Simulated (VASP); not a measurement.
# Ti(0001) over its thickness, part 6 of 8

Aim: follow surface energy, work function and relaxation of Ti(0001) with the number of layers.

VASP 6.6.1; PBE; plane waves and PAW (Ti).

So far. Step 16 (Surface relaxation, layers 10): The run ended after 18 ionic steps, 0.119 eV below its first step, once the forces on the free atoms met EDIFFG = -0.01.

## Step 17: The vacuum level, layers 10

Input file INCAR:

```
SYSTEM = Ti
PREC = Normal
ENCUT = 320
EDIFF = 1E-06
NELM = 120
ISMEAR = 1
SIGMA = 0.15
LREAL = .FALSE.
ALGO = Fast
GGA = PE
NBANDS = 30
LASPH = .TRUE.
LORBIT = 11
LWAVE = .FALSE.
LCHARG = .FALSE.
KPAR = 4
IDIPOL = 3
LDIPOL = .TRUE.
DIPOL = 0.5 0.5 0.5
LVHAR = .TRUE.
LVACPOTAV = .TRUE.
```

Input file POSCAR:

```
Ti
1.0
    2.9247316052      0.0000000000      0.0000000000
    1.4623658026      2.5328918694      0.0000000000
    0.0000000000      0.0000000000     35.8103053604
Ti
10
Direct
    0.6666666700      0.6666666700      0.2126218973
    0.0000000000      0.0000000000      0.2724544531
    0.6666666700      0.6666666700      0.3389851042
    0.0000000000      0.0000000000      0.4031416778
    0.6666666700      0.6666666700      0.4675857564
    0.0000000000      0.0000000000      0.5324142436
    0.6666666700      0.6666666700      0.5968583222
    0.0000000000      0.0000000000      0.6610148958
    0.6666666700      0.6666666700      0.7275455469
    0.0000000000      0.0000000000      0.7873781027
```

Input file KPOINTS:

```
Automatic mesh
0
Gamma
15 15 1
0 0 0
```

Potentials, in the order of the species: Ti (PBE family, release 64).

Run with:

```sh
> mpirun -np 4 vasp_std
```

The log of the run:

```text
[... set-up lines as in an earlier step ...]
 entering main loop
       N       E                     dE             d eps       ncg     rms          rms(c)
DAV:   1     0.140045069073E+03    0.14005E+03   -0.98443E+03  1620   0.752E+02
DAV:   2    -0.652344124424E+02   -0.20528E+03   -0.19482E+03  1716   0.199E+02
DAV:   3    -0.869919386872E+02   -0.21758E+02   -0.20578E+02  2420   0.611E+01
DAV:   4    -0.882381220389E+02   -0.12462E+01   -0.11836E+01  2576   0.158E+01
[...]
RMM:  28    -0.755543257584E+02    0.38236E-03   -0.39667E-03  2393   0.141E-01    0.525E-02
RMM:  29    -0.755544997635E+02   -0.17401E-03   -0.23052E-03  2700   0.855E-02    0.268E-02
RMM:  30    -0.755547328736E+02   -0.23311E-03   -0.19633E-03  2676   0.511E-02    0.353E-02
WARNING in EDDRMM: call to ZHEGV failed, returncode =   8  4     21
RMM:  31    -0.755548205089E+02   -0.87635E-04   -0.85670E-04  2279   0.483E-02    0.140E-02
RMM:  32    -0.755550540076E+02   -0.23350E-03   -0.18684E-03  2545   0.623E-02    0.315E-02
RMM:  33    -0.755550533211E+02    0.68649E-06   -0.80569E-05  2273   0.356E-02    0.231E-02
RMM:  34    -0.755551530957E+02   -0.99775E-04   -0.10183E-03  2003   0.282E-02    0.170E-02
[...]
RMM:  77    -0.755564161505E+02   -0.16138E-04   -0.15326E-04  1090   0.131E-02    0.224E-02
RMM:  78    -0.755564246274E+02   -0.84769E-05   -0.85553E-05   976   0.126E-02    0.226E-02
RMM:  79    -0.755564387289E+02   -0.14102E-04   -0.14208E-04   863   0.123E-02    0.228E-02
WARNING in EDDRMM: call to ZHEGV failed, returncode =   6  3     11
RMM:  80    -0.755564494712E+02   -0.10742E-04   -0.98995E-05   915   0.124E-02    0.236E-02
RMM:  81    -0.755564548245E+02   -0.53533E-05   -0.80879E-05  1367   0.135E-02    0.218E-02
RMM:  82    -0.755564686068E+02   -0.13782E-04   -0.12945E-04  1083   0.124E-02    0.226E-02
RMM:  83    -0.755564792449E+02   -0.10638E-04   -0.98755E-05  1078   0.122E-02    0.234E-02
[...]
RMM:  89    -0.755565082078E+02   -0.71375E-05   -0.80698E-05  1482   0.137E-02    0.100E-02
RMM:  90    -0.755565235628E+02   -0.15355E-04   -0.13223E-04  1361   0.142E-02    0.132E-02
RMM:  91    -0.755565227620E+02    0.80075E-06   -0.33805E-06  1357   0.131E-02
 [... a notice as in an earlier step ...]

   1 F= -.75556523E+02 E0= -.75559570E+02  d E =0.914150E-02
```

Run time: 3.1 min. Hardware: 4 MPI ranks of Intel Xeon Platinum 8259CL at 2.50GHz (Skylake/Cascade Lake), shared host; peak memory 0.9 GiB.

OUTCAR, selected parts (step 17):

```text
  Total       -0.3496096     -0.3496096      0.1918466      0.0000000      0.0000000      0.0000000
  in kB       -2.1114618     -2.1114618      1.1586546      0.0000000      0.0000000      0.0000000
  external PRESSURE =      -1.0214230 kB  Pullay stress =       0.0000000 kB

 POSITION                                       TOTAL-FORCE (eV/Angst)
 -----------------------------------------------------------------------------------
      2.92473      1.68859      7.61406         0.000000     -0.000000     -0.052755
      0.00000      0.00000      9.75668        -0.000000     -0.000000      0.089999
      2.92473      1.68859     12.13916         0.000000      0.000000     -0.072486
      0.00000      0.00000     14.43663        -0.000000     -0.000000      0.020736
      2.92473      1.68859     16.74439        -0.000000     -0.000000      0.023711
      0.00000      0.00000     19.06592         0.000000      0.000000     -0.023711
      2.92473      1.68859     21.37368         0.000000      0.000000     -0.020736
      0.00000      0.00000     23.67115         0.000000      0.000000      0.072486
      2.92473      1.68859     26.05363         0.000000      0.000000     -0.089999
      0.00000      0.00000     28.19625         0.000000      0.000000      0.052755
 -----------------------------------------------------------------------------------
    total drift:                                0.000001      0.000001     -0.000075

  FREE ENERGIE OF THE ION-ELECTRON SYSTEM (eV)
  ---------------------------------------------------
  free  energy   TOTEN  =       -75.5565227620 eV

  energy  without entropy=      -75.5656642625  energy(sigma->0) =      -75.55956993

[... 2 parts as in an earlier step ...]

[... 1 further part left out ...]
[key lines of the parts left out:]
E-fermi :   0.6263
```

The planar average of the electrostatic potential oscillates, so the rows of the table below give means over windows of 2.29 Å about each position, cut where the curve ends. Its maxima inside the range that stand out by 2 % of the span (Å: eV): 8.7: -1.68, 11.0: -0.234, 13.3: -0.785, 15.6: -0.677, 17.9: -0.586, 20.3: -0.677, 22.5: -0.785, 24.8: -0.234, 27.1: -1.68. Its minima: 7.6: -5.52, 9.7: -5.41, 12.1: -5.33, 14.4: -5.39, 16.8: -5.37, 19.0: -5.37, 21.4: -5.39, 23.7: -5.33, 26.1: -5.41, 28.2: -5.52.

Zero at the Fermi level. Planar average of the electrostatic potential against height; means over each step:

| height (Å) | planar average of the electrostatic potential (eV) |
| --- | --- |
| 1.15 | 4.29 |
| 3.44 | 4.28 |
| 5.72 | 2.55 |
| 8.02 | -3.63 |
| 10.30 | -3.03 |
| 12.59 | -3.22 |
| 14.88 | -3.20 |
| 17.18 | -3.17 |
| 19.46 | -3.19 |
| 21.75 | -3.24 |
| 24.04 | -3.06 |
| 26.34 | -3.46 |
| 28.62 | -2.72 |
| 30.91 | 3.97 |
| 33.21 | 4.29 |
| 35.50 | 4.29 |

This run ends 0.255 eV above the last step of the relaxation at the same geometry, so it did not reach the same electronic state, and its levels are doubtful.

The vacuum level lies 4.29 eV above the Fermi level at the upper face; both faces agree, as the slab has next to no dipole.

The program found no field-free point at its default tolerance, but its printed level agrees with the flat part of the planar average.

## Step 18: Surface relaxation, layers 11

System of this step: Ti(0001). The cell holds 11 atoms: 11 Ti. Cell: a = 2.925 Å, b = 2.925 Å, c = 38.123 Å, α = 90.0°, β = 90.0°, γ = 60.0°. It derives from Ti. 11 layers of hcp Ti, cut at this functional's lattice. Vacuum lies along c.

Input file INCAR:

```
SYSTEM = Ti
PREC = Normal
ENCUT = 320
EDIFF = 1E-06
NELM = 120
ISMEAR = 1
SIGMA = 0.15
LREAL = .FALSE.
ALGO = Fast
GGA = PE
NBANDS = 33
LASPH = .TRUE.
LORBIT = 11
LWAVE = .FALSE.
LCHARG = .FALSE.
KPAR = 4
IBRION = 2
NSW = 50
ISIF = 2
EDIFFG = -0.01
POTIM = 0.4
MAXMIX = 40
```

Input file POSCAR:

```
Ti
1.0
    2.9247316052      0.0000000000      0.0000000000
    1.4623658026      2.5328918694      0.0000000000
    0.0000000000      0.0000000000     38.1225615115
Ti
11
Direct
    0.0000000000      0.0000000000      0.1967338900
    0.6666666700      0.6666666700      0.2573871200
    0.0000000000      0.0000000000      0.3180403400
    0.6666666700      0.6666666700      0.3786935600
    0.0000000000      0.0000000000      0.4393467800
    0.6666666700      0.6666666700      0.5000000000
    0.0000000000      0.0000000000      0.5606532200
    0.6666666700      0.6666666700      0.6213064400
    0.0000000000      0.0000000000      0.6819596600
    0.6666666700      0.6666666700      0.7426128800
    0.0000000000      0.0000000000      0.8032661100
```

KPOINTS is that of step 17.

Run with:

```sh
> mpirun -np 4 vasp_std
```

The log of the run:

```text
[banner, memory and clock lines left out]
running    4 mpi-ranks, on    1 nodes
[...]
LDA part: xc-table for (Slater+PW92), standard interpolation
 POSCAR, INCAR and KPOINTS ok, starting setup
[...]
entering main loop
       N       E                     dE             d eps       ncg     rms          rms(c)
DAV:   1     0.151318770056E+03    0.15132E+03   -0.10688E+04  1806   0.753E+02
DAV:   2    -0.706839800119E+02   -0.22200E+03   -0.21045E+03  1827   0.200E+02
DAV:   3    -0.960033731361E+02   -0.25319E+02   -0.23231E+02  2743   0.611E+01
DAV:   4    -0.975888636729E+02   -0.15855E+01   -0.15328E+01  2851   0.169E+01
[...]
RMM:  38    -0.834580016314E+02    0.28678E-04   -0.10546E-04  2561   0.225E-02    0.106E-02
RMM:  39    -0.834580061255E+02   -0.44942E-05   -0.57342E-06  1638   0.634E-03    0.138E-02
RMM:  40    -0.834580055946E+02    0.53093E-06    0.13787E-06  1256   0.375E-03
   1 F= -.83458006E+02 E0= -.83461804E+02  d E =-.834580E+02
[... from here on, the cycles between the ionic steps are left out ...]
   2 F= -.83511015E+02 E0= -.83514837E+02  d E =-.530094E-01
   3 F= -.83571655E+02 E0= -.83574297E+02  d E =-.113650E+00
   4 F= -.83571652E+02 E0= -.83574271E+02  d E =-.113647E+00
   5 F= -.83572537E+02 E0= -.83575166E+02  d E =-.885098E-03
   6 F= -.83573863E+02 E0= -.83576528E+02  d E =-.221100E-02
   7 F= -.83572818E+02 E0= -.83575584E+02  d E =-.116571E-02
   8 F= -.83574070E+02 E0= -.83576756E+02  d E =-.241718E-02
   9 F= -.83574460E+02 E0= -.83577166E+02  d E =-.390741E-03
  10 F= -.83574536E+02 E0= -.83577251E+02  d E =-.466191E-03
  11 F= -.83574682E+02 E0= -.83577351E+02  d E =-.146017E-03
  12 F= -.83574699E+02 E0= -.83577349E+02  d E =-.163135E-03
[...]
reached required accuracy - stopping structural energy minimisation
```

The job ended after 5.9 min (4 MPI ranks; peak memory 0.97 GiB; 23 min of CPU time).

Parts of OUTCAR (step 18):

```text
  Total       -0.6748253     -0.6748253     -0.4373478      0.0000000      0.0000000     -0.0000000
  in kB       -3.8283992     -3.8283992     -2.4811485      0.0000000      0.0000000     -0.0000000
  external PRESSURE =      -3.3793157 kB  Pullay stress =       0.0000000 kB

 POSITION                                       TOTAL-FORCE (eV/Angst)
 -----------------------------------------------------------------------------------
      0.00000      0.00000      7.59722         0.000000      0.000000      0.006987
      2.92473      1.68859      9.74010         0.000000      0.000000      0.008292
      0.00000      0.00000     12.12579        -0.000000     -0.000000      0.002248
      2.92473      1.68859     14.42246         0.000000     -0.000000      0.001842
      0.00000      0.00000     16.74097        -0.000000     -0.000000      0.009583
      2.92473      1.68859     19.06128         0.000000     -0.000000      0.000000
      0.00000      0.00000     21.38159        -0.000000     -0.000000     -0.009583
      2.92473      1.68859     23.70010        -0.000000     -0.000000     -0.001842
      0.00000      0.00000     25.99677         0.000000     -0.000000     -0.002248
      2.92473      1.68859     28.38246         0.000000      0.000000     -0.008292
      2.92473      0.00000     30.52534        -0.000000      0.000000     -0.006987
 -----------------------------------------------------------------------------------
    total drift:                                0.000001      0.000001      0.000000

  FREE ENERGIE OF THE ION-ELECTRON SYSTEM (eV)
  ---------------------------------------------------
  free  energy   TOTEN  =       -83.5746988986 eV

  energy  without entropy=      -83.5826483578  energy(sigma->0) =      -83.57734872

[... 1 part as in an earlier step ...]

[... 3 further parts left out ...]
[key lines of the parts left out:]
E-fermi :   0.7220
```

The run ended after 12 ionic steps, 0.117 eV below its first step, once the forces on the free atoms met EDIFFG = -0.01.

The program warns that the highest band is occupied in this run, so too few bands may distort its numbers.

## Step 19: The vacuum level, layers 11

Changes to INCAR since step 18:

```diff
@@ -16,7 +16,6 @@
 KPAR = 4
-IBRION = 2
-NSW = 50
-ISIF = 2
-EDIFFG = -0.01
-POTIM = 0.4
-MAXMIX = 40
+IDIPOL = 3
+LDIPOL = .TRUE.
+DIPOL = 0.5 0.5 0.5
+LVHAR = .TRUE.
+LVACPOTAV = .TRUE.
```

Input file POSCAR:

```
Ti
1.0
    2.9247316052      0.0000000000      0.0000000000
    1.4623658026      2.5328918694      0.0000000000
    0.0000000000      0.0000000000     38.1225615115
Ti
11
Direct
    0.0000000000      0.0000000000      0.1992841169
    0.6666666700      0.6666666700      0.2554944020
    0.0000000000      0.0000000000      0.3180738093
    0.6666666700      0.6666666700      0.3783181889
    0.0000000000      0.0000000000      0.4391356007
    0.6666666700      0.6666666700      0.5000000000
    0.0000000000      0.0000000000      0.5608643993
    0.6666666700      0.6666666700      0.6216818111
    0.0000000000      0.0000000000      0.6819261907
    0.6666666700      0.6666666700      0.7445055980
    0.0000000000      0.0000000000      0.8007158831
```

KPOINTS is that of step 18.

Run with:

```sh
> mpirun -np 4 vasp_std
```

The log of the run:

```text
[... set-up lines as in an earlier step ...]
 entering main loop
       N       E                     dE             d eps       ncg     rms          rms(c)
DAV:   1     0.153272540638E+03    0.15327E+03   -0.10710E+04  1806   0.753E+02
DAV:   2    -0.703399042558E+02   -0.22361E+03   -0.21149E+03  1844   0.200E+02
DAV:   3    -0.955824874453E+02   -0.25243E+02   -0.23323E+02  2735   0.615E+01
DAV:   4    -0.970950449293E+02   -0.15126E+01   -0.14590E+01  2857   0.165E+01
[...]
RMM:  79    -0.831909593902E+02    0.40397E-05    0.42734E-05  1034   0.214E-02    0.158E-02
RMM:  80    -0.831909883681E+02   -0.28978E-04   -0.28726E-04  1023   0.213E-02    0.162E-02
RMM:  81    -0.831909883418E+02    0.26261E-07    0.25024E-06  1068   0.212E-02
 [... a notice as in an earlier step ...]

   1 F= -.83190988E+02 E0= -.83191980E+02  d E =0.297372E-02
```

Wall time 3.6 min (4 MPI ranks); peak memory 0.95 GiB.

Parts of OUTCAR (step 19):

```text
  Total       -0.4635942     -0.4635942      0.1557112      0.0000000     -0.0000000      0.0000000
  in kB       -2.6300487     -2.6300487      0.8833759      0.0000000     -0.0000000      0.0000000
  external PRESSURE =      -1.4589072 kB  Pullay stress =       0.0000000 kB

 POSITION                                       TOTAL-FORCE (eV/Angst)
 -----------------------------------------------------------------------------------
      0.00000      0.00000      7.59722         0.000000      0.000000     -0.056963
      2.92473      1.68859      9.74010         0.000000      0.000000      0.070745
      0.00000      0.00000     12.12579         0.000000     -0.000000     -0.042672
      2.92473      1.68859     14.42246        -0.000000     -0.000000      0.028884
      0.00000      0.00000     16.74097        -0.000000     -0.000000      0.003676
      2.92473      1.68859     19.06128        -0.000000      0.000000      0.000000
      0.00000      0.00000     21.38159         0.000000     -0.000000     -0.003676
      2.92473      1.68859     23.70010        -0.000000     -0.000000     -0.028884
      0.00000      0.00000     25.99677        -0.000000     -0.000000      0.042672
      2.92473      1.68859     28.38246         0.000000      0.000000     -0.070745
      0.00000      0.00000     30.52534         0.000000      0.000000      0.056963
 -----------------------------------------------------------------------------------
    total drift:                                0.000001      0.000000      0.000000

  FREE ENERGIE OF THE ION-ELECTRON SYSTEM (eV)
  ---------------------------------------------------
  free  energy   TOTEN  =       -83.1909883418 eV

  energy  without entropy=      -83.1939620585  energy(sigma->0) =      -83.19197958

[... 2 parts as in an earlier step ...]

[... 1 further part left out ...]
[key lines of the parts left out:]
E-fermi :   0.7770
```

The planar average of the electrostatic potential oscillates, so the rows of the table below give means over windows of 2.27 Å about each position, cut where the curve ends. Its maxima inside the range that stand out by 2 % of the span (Å: eV): 8.6: -1.70, 10.9: -0.251, 13.3: -0.766, 15.5: -0.634, 17.9: -0.608, 20.2: -0.608, 22.6: -0.634, 24.8: -0.766, 27.2: -0.251, 29.5: -1.70. Its minima: 7.6: -5.56, 9.8: -5.42, 12.1: -5.38, 14.4: -5.43, 16.8: -5.38, 19.1: -5.46, 21.3: -5.38, 23.7: -5.43, 26.0: -5.38, 28.4: -5.42, 30.5: -5.56.

Zero at the Fermi level. The planar average of the electrostatic potential by height; means over each step:

height (Å), planar average of the electrostatic potential (eV) and a bar from the least value:
```
     1.14       4.36 ##############################
     3.41       4.34 ##############################
     5.68       2.70 ########################
     7.95      -3.66 
    10.22      -3.07 ##
    12.49      -3.24 ##
    14.76      -3.23 ##
    17.03      -3.20 ##
    19.30      -3.24 ##
    21.57      -3.22 ##
    23.84      -3.27 #
    26.11      -3.18 ##
    28.38      -3.32 #
    30.65      -3.34 #
    32.92       3.70 ############################
    35.19       4.35 ##############################
    37.46       4.36 ##############################
```

This run ends 0.385 eV above the last step of the relaxation at the same geometry, so it did not reach the same electronic state, and its levels are doubtful.

The vacuum level lies 4.35 eV above the Fermi level at the upper face; both faces agree, as the slab has next to no dipole.

The program found no field-free point at its default tolerance, but its printed level agrees with the flat part of the planar average.

## A check: too few bands

The log of the relaxation in step 18 has this warning:

```text
 -----------------------------------------------------------------------------
|                                                                             |
|               ----> ADVICE to this user running VASP <----                  |
|                                                                             |
|     Your highest band is occupied at some k-points! Unless you are          |
|     performing a calculation for an insulator or semiconductor, without     |
|     unoccupied bands, you have included TOO FEW BANDS!! Please increase     |
|     the parameter NBANDS in file INCAR to ensure that the highest band      |
|     is unoccupied at all k-points. It is always recommended to include      |
|     a few unoccupied bands to accelerate the convergence of                 |
|     molecular-dynamics runs (even for insulators or semiconductors),        |
|     since the presence of unoccupied bands improves wavefunction            |
|     prediction and helps to suppress 'band-crossings'.                      |
|                                                                             |
 -----------------------------------------------------------------------------
```

With 33 bands, the top one holds electrons at some k points. With no empty band above it, the run can't tell whether further states should hold some too. If they should, the Fermi level and all that follows from it are off.

The rerun has more bands. Changes to INCAR:

```diff
-NBANDS = 33
+NBANDS = 56
```

Started by `mpirun -np 4 vasp_std`, it ends with:

```text
RMM:   4    -0.835746951294E+02    0.12096E-05   -0.35734E-06  2803   0.524E-03    0.386E-03
RMM:   5    -0.835746926515E+02    0.24779E-05   -0.98659E-07  2353   0.252E-03    0.200E-03
RMM:   6    -0.835746930169E+02   -0.36546E-06   -0.22780E-07  2185   0.135E-03
  10 F= -.83574693E+02 E0= -.83577379E+02  d E =-.119123E-03
 trial-energy change:   -0.000119  1 .order   -0.000117   -0.000190   -0.000044
 step:   4.1232(harm=  4.1232)  dis= 0.00377  next Energy=   -83.574698 (dE=-0.124E-03)
 reached required accuracy - stopping structural energy minimisation
```

Before and after:

| run | bands | energy (eV) | Fermi energy (eV) | wall time |
| --- | --- | --- | --- | --- |
| first run | 33 | -83.5773 | 0.722 | 5.9 min |
| the same again | 33 | -83.5773 | 0.722 | 3.9 min |
| test | 48 | -83.5774 | 0.722 | 3.5 min |
| rerun | 56 | -83.5774 | 0.722 | 4.1 min |

The last two rows agree within 0.001 eV, so these results are converged in this setting to about that. The warning on the bands is gone from the rerun's log. The first run was on 4 MPI ranks of Intel Xeon Platinum 8259CL at 2.50GHz (Skylake/Cascade Lake), shared host. The new runs used another build of VASP 6.6.1, on 4 MPI ranks of AMD EPYC (Zen 3) in a virtual machine, shared host.

The energy goes from -83.5773 to -83.5774 eV. The other numbers above are still those of the first settings.

[end of part 6 of 8]

[Lines on the potential files, build, host, timing and source positions are cut from VASP's logs without a mark.]

[Logs are printed without paths, hosts, clocks, repeated set-up lines and the standing remarks that a program may print on its own settings, such as how far it seeks lower states.]

[Hosts, paths, dates, database ids (printed as entryN), source tags and the programs' standing remarks are cut or masked in the printed files.]

[Runs that stopped without an error message from VASP are left out.]

[In band tables of VASP the shares of atoms and orbitals are scaled to a sum of 1 inside the atoms' spheres.]
